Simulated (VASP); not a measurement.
# NbC (Fm-3m) in VASP: further runs, part 2 of 2

VASP 6.6.1.

### Step 3. Vibrations by perturbation theory, LDA (11.01 Å³/atom)

This run uses another cell than the first one, of 11.01 Å³/atom.

INCAR reads:

```
  PREC = Accurate
  ENCUT = 600
  EDIFF = 1E-8
  ISMEAR = -1
  SIGMA = 0.08
  LREAL = False
  LASPH = True
  NELM = 120
  ALGO = Normal
  ISIF = 2
  LWAVE = False
  LCHARG = False
  IBRION = 8
  NSW = 1
  GGA_COMPAT = False
```

KPOINTS reads:

```
regular mesh
0
Gamma
  14 14 14
```

POSCAR reads:

```
NbC
1.0
    0.0000000000      2.2246117942      2.2246117942
    2.2246117942      0.0000000000      2.2246117942
    2.2246117942      2.2246117942      0.0000000000
Nb C
1 1
Direct
    0.0000000000      0.0000000000      0.0000000000
    0.5000000000      0.5000000000      0.5000000000
```

Potentials or basis: VASP PAW LDA potentials, release 64 (Nb_sv, C).

The run is started by

```console
cat potpaw_LDA.64/Nb_sv/POTCAR potpaw_LDA.64/C/POTCAR > POTCAR
mpirun -np 1 vasp_std > vasp.out
```

OUTCAR:

```text
PREC = Accurate
   ENCUT = 600
   EDIFF = 1E-8
   ISMEAR = -1
   LREAL = False
   LASPH = True
   NELM = 120
   ISIF = 2
   IBRION = 8
   NSW = 1

 ion  position               nearest neighbor table
   1  0.000  0.000  0.000-   2 2.22   2 2.22   2 2.22   2 2.22   2 2.22   2 2.22
   2  0.500  0.500  0.500-   1 2.22   1 2.22   1 2.22   1 2.22   1 2.22   1 2.22

  LATTYP: Found a face centered cubic cell.
 ALAT       =     4.4492235884

  Lattice vectors:

 A1 = (   0.0000000000,   2.2246117942,   2.2246117942)
 A2 = (   2.2246117942,   0.0000000000,   2.2246117942)
 A3 = (   2.2246117942,   2.2246117942,   0.0000000000)

Analysis of symmetry for initial positions (statically):
=====================================================================
 Subroutine PRICEL returns:
 Original cell was already a primitive cell.

 Routine SETGRP: Setting up the symmetry group for a
 face centered cubic supercell.

 Subroutine GETGRP returns: Found 48 space group operations
 (whereof 48 operations were pure point group operations)
 out of a pool of 48 trial point group operations.

The static configuration has the point symmetry O_h .

Analysis of symmetry for dynamics (positions and initial velocities):
=====================================================================
 Subroutine PRICEL returns:
 Original cell was already a primitive cell.

 Routine SETGRP: Setting up the symmetry group for a
 face centered cubic supercell.

 Subroutine GETGRP returns: Found 48 space group operations
 (whereof 48 operations were pure point group operations)
 out of a pool of 48 trial point group operations.

The dynamic configuration has the point symmetry O_h .

 Subroutine INISYM returns: Found 48 space group operations
 (whereof 48 operations are pure point group operations),
 and found     1 'primitive' translations

----------------------------------------------------------------------------------------

                                     Primitive cell

  volume of cell :      22.0188

  direct lattice vectors                    reciprocal lattice vectors
     0.000000000  2.224611794  2.224611794    -0.224758316  0.224758316  0.224758316
     2.224611794  0.000000000  2.224611794     0.224758316 -0.224758316  0.224758316
     2.224611794  2.224611794  0.000000000     0.224758316  0.224758316 -0.224758316

  length of vectors
     3.146076170  3.146076170  3.146076170     0.389292822  0.389292822  0.389292822

  position of ions in fractional coordinates (direct lattice)
     0.000000000  0.000000000  0.000000000
     0.500000000  0.500000000  0.500000000

  ion indices of the primitive-cell ions
   primitive index   ion index
                 1           1
                 2           2

[... 138 lines left out ...]
      9      12.4007      1.92821
     10      12.4007      1.92821
     11      12.4007      1.92821
     12      12.9890      0.03381
[... 331 lines left out ...]
 k-point    24 :       0.2857    0.1429    0.0000
  band No.  band energies     occupation
      1     -42.6959      2.00000
      2     -19.0790      2.00000
      3     -18.7411      2.00000
      4     -18.7260      2.00000
      5       0.8068      2.00000
      6       7.3678      2.00000
      7       8.9345      2.00000
      8       9.5568      2.00000
      9      11.4778      2.00000
     10      13.7843      0.00000
     11      14.8302      0.00000
     12      16.3510      0.00000

 [... further k-points ...]

------------------------ aborting loop because EDIFF is reached ----------------------------------------

  FORCE on cell =-STRESS in cart. coord.  units (eV):
  Direction    XX          YY          ZZ          XY          YZ          ZX
  --------------------------------------------------------------------------------------
  -------------------------------------------------------------------------------------
  Total       -0.6670826     -0.6670826     -0.6670826      0.0000000      0.0000000     -0.0000000
  in kB      -48.5397421    -48.5397421    -48.5397421      0.0000000      0.0000000     -0.0000000
  external PRESSURE =     -48.5397421 kB  Pullay stress =       0.0000000 kB

 VOLUME and BASIS-vectors are now :
 -----------------------------------------------------------------------------
  energy-cutoff  :      600.00
  volume of cell :       22.02
      direct lattice vectors                 reciprocal lattice vectors
     0.000000000  2.224611794  2.224611794    -0.224758316  0.224758316  0.224758316
     2.224611794  0.000000000  2.224611794     0.224758316 -0.224758316  0.224758316
     2.224611794  2.224611794  0.000000000     0.224758316  0.224758316 -0.224758316

 POSITION                                       TOTAL-FORCE (eV/Angst)
 -----------------------------------------------------------------------------------
      0.00000      0.00000      0.00000        -0.000000     -0.000000     -0.000000
      2.22461      2.22461      2.22461         0.000000      0.000000      0.000000
 -----------------------------------------------------------------------------------
    total drift:                               -0.000000      0.000000      0.000000

  FREE ENERGIE OF THE ION-ELECTRON SYSTEM (eV)
  ---------------------------------------------------
  free  energy   TOTEN  =       -22.6481157239 eV

  energy  without entropy=      -22.6337540994  energy(sigma->0) =      -22.64093491

[... ionic steps 2 to 3 ...]

--------------------------------------- Ionic step        4  -------------------------------------------

------------------------ aborting loop because EDIFF is reached ----------------------------------------

[... ionic steps 5 to 6 ...]

--------------------------------------- Ionic step        7  -------------------------------------------

 Free energy of the ion-electron system (eV)
  ---------------------------------------------------
  ---------------------------------------------------
  free energy    TOTEN  =        -0.11901229 eV

  energy without entropy =       -0.11901229

------------------------ aborting loop because EDIFF is reached ----------------------------------------

 INTERNAL STRAIN TENSOR  FOR ION    2  DIRECTION 1   (eV/Angst):
 -----------------------------------------------------------------------------
     0.00191  0.00000  0.00000
     0.00000 -0.00062  0.00000
     0.00000  0.00000 -0.00062

 INTERNAL STRAIN TENSOR FOR ION    2 for displacements in x,y,z  (eV/Angst):
          X           Y           Z          XY          YZ          ZX
  --------------------------------------------------------------------------------
  x     0.00000     0.00000     0.00000     0.00000     0.00000     0.00000
  y     0.00000     0.00000     0.00000     0.00000     0.00000     0.00000
  z     0.00000     0.00000     0.00000     0.00000     0.00000     0.00000

 SECOND DERIVATIVES (NOT SYMMETRIZED)
 ------------------------------------
               1X          1Y          1Z          2X          2Y          2Z
  1X   -11.226716    0.000000    0.000000   11.226716    0.000000    0.000000
  1Y     0.000000  -11.226716    0.000000    0.000000   11.226716    0.000000
  1Z     0.000000    0.000000  -11.226716    0.000000    0.000000   11.226716
  2X    11.179778    0.000000    0.000000  -11.179778    0.000000    0.000000
  2Y     0.000000   11.179778    0.000000    0.000000  -11.179778    0.000000
  2Z     0.000000    0.000000   11.179778    0.000000    0.000000  -11.179778

 Eigenvectors and eigenvalues of the dynamical matrix
 ----------------------------------------------------

   1 f  =   16.031795 THz   100.730739 2PiTHz  534.763120 cm-1    66.302147 meV
             X         Y         Z           dx          dy          dz
      0.000000  0.000000  0.000000     0.338972   -0.000000    0.000000
      2.224612  2.224612  2.224612    -0.940796   -0.000000    0.000000
[... 21 lines left out ...]
   6 f/i=    0.010710 THz     0.067293 2PiTHz    0.357246 cm-1     0.044293 meV
             X         Y         Z           dx          dy          dz
      0.000000  0.000000  0.000000     0.110352   -0.931028   -0.078150
      2.224612  2.224612  2.224612     0.039760   -0.335453   -0.028158

--------------------------------------------------------------------------------------------------------

 ELASTIC MODULI CONTR FROM IONIC RELAXATION (kBar)
 Direction    XX          YY          ZZ          XY          YZ          ZX
 --------------------------------------------------------------------------------
 XX           0.0000      0.0000      0.0000      0.0000      0.0000      0.0000
 YY           0.0000      0.0000      0.0000      0.0000      0.0000      0.0000
 ZZ           0.0000      0.0000      0.0000      0.0000      0.0000      0.0000
 XY           0.0000      0.0000      0.0000      0.0000      0.0000      0.0000
 YZ           0.0000      0.0000      0.0000      0.0000      0.0000      0.0000
 ZX           0.0000      0.0000      0.0000      0.0000      0.0000      0.0000
 --------------------------------------------------------------------------------
```

Wall time 16 min (1 thread of Intel Xeon 8259CL, shared host); peak memory 0.33 GiB.

Results:

* Highest phonon frequency at Γ: 535 cm⁻¹

Phonon frequencies in cm⁻¹ (negative: imaginary):
| q point | frequencies |
| --- | --- |
| (0.000, 0.000, 0.000) | 0 0 0 535 535 535 |

Caveat: the cell stands under pressure or tension, which shifts response properties.

A closer look at the VASP input:

The output of one of the VASP runs behind these results (NbC, LDA, 14×14×14 mesh) holds a warning:

```
Your highest band is occupied at some k-points! Unless you are
performing a calculation for an insulator or semiconductor, without
unoccupied bands, you have included TOO FEW BANDS!! Please increase
the parameter NBANDS in file INCAR to ensure that the highest band
is unoccupied at all k-points. It is always recommended to include
a few unoccupied bands to accelerate the convergence of
molecular-dynamics runs (even for insulators or semiconductors),
since the presence of unoccupied bands improves wavefunction
prediction and helps to suppress 'band-crossings'.
```

With 12 bands the highest one wasn't always empty. A run without an empty band can't tell whether further states should be occupied, and if they should, its results are off.

The run was repeated with this line in the INCAR, all else as before:

```
NBANDS = 18
```

The warning no longer appears.

|  | first run | second run |
| --- | --- | --- |
| lowest mode of the calculated cell (cm⁻¹) | 0 | 0 |
| highest mode of the calculated cell (cm⁻¹) | 535 | 535 |

Here the values hardly move, which could only be known by checking.

Both runs used VASP 6.6.1, the later one in a build with local bug fixes. The second took 8.2 min on one core of an Intel Xeon Platinum 8375C, on a shared host.
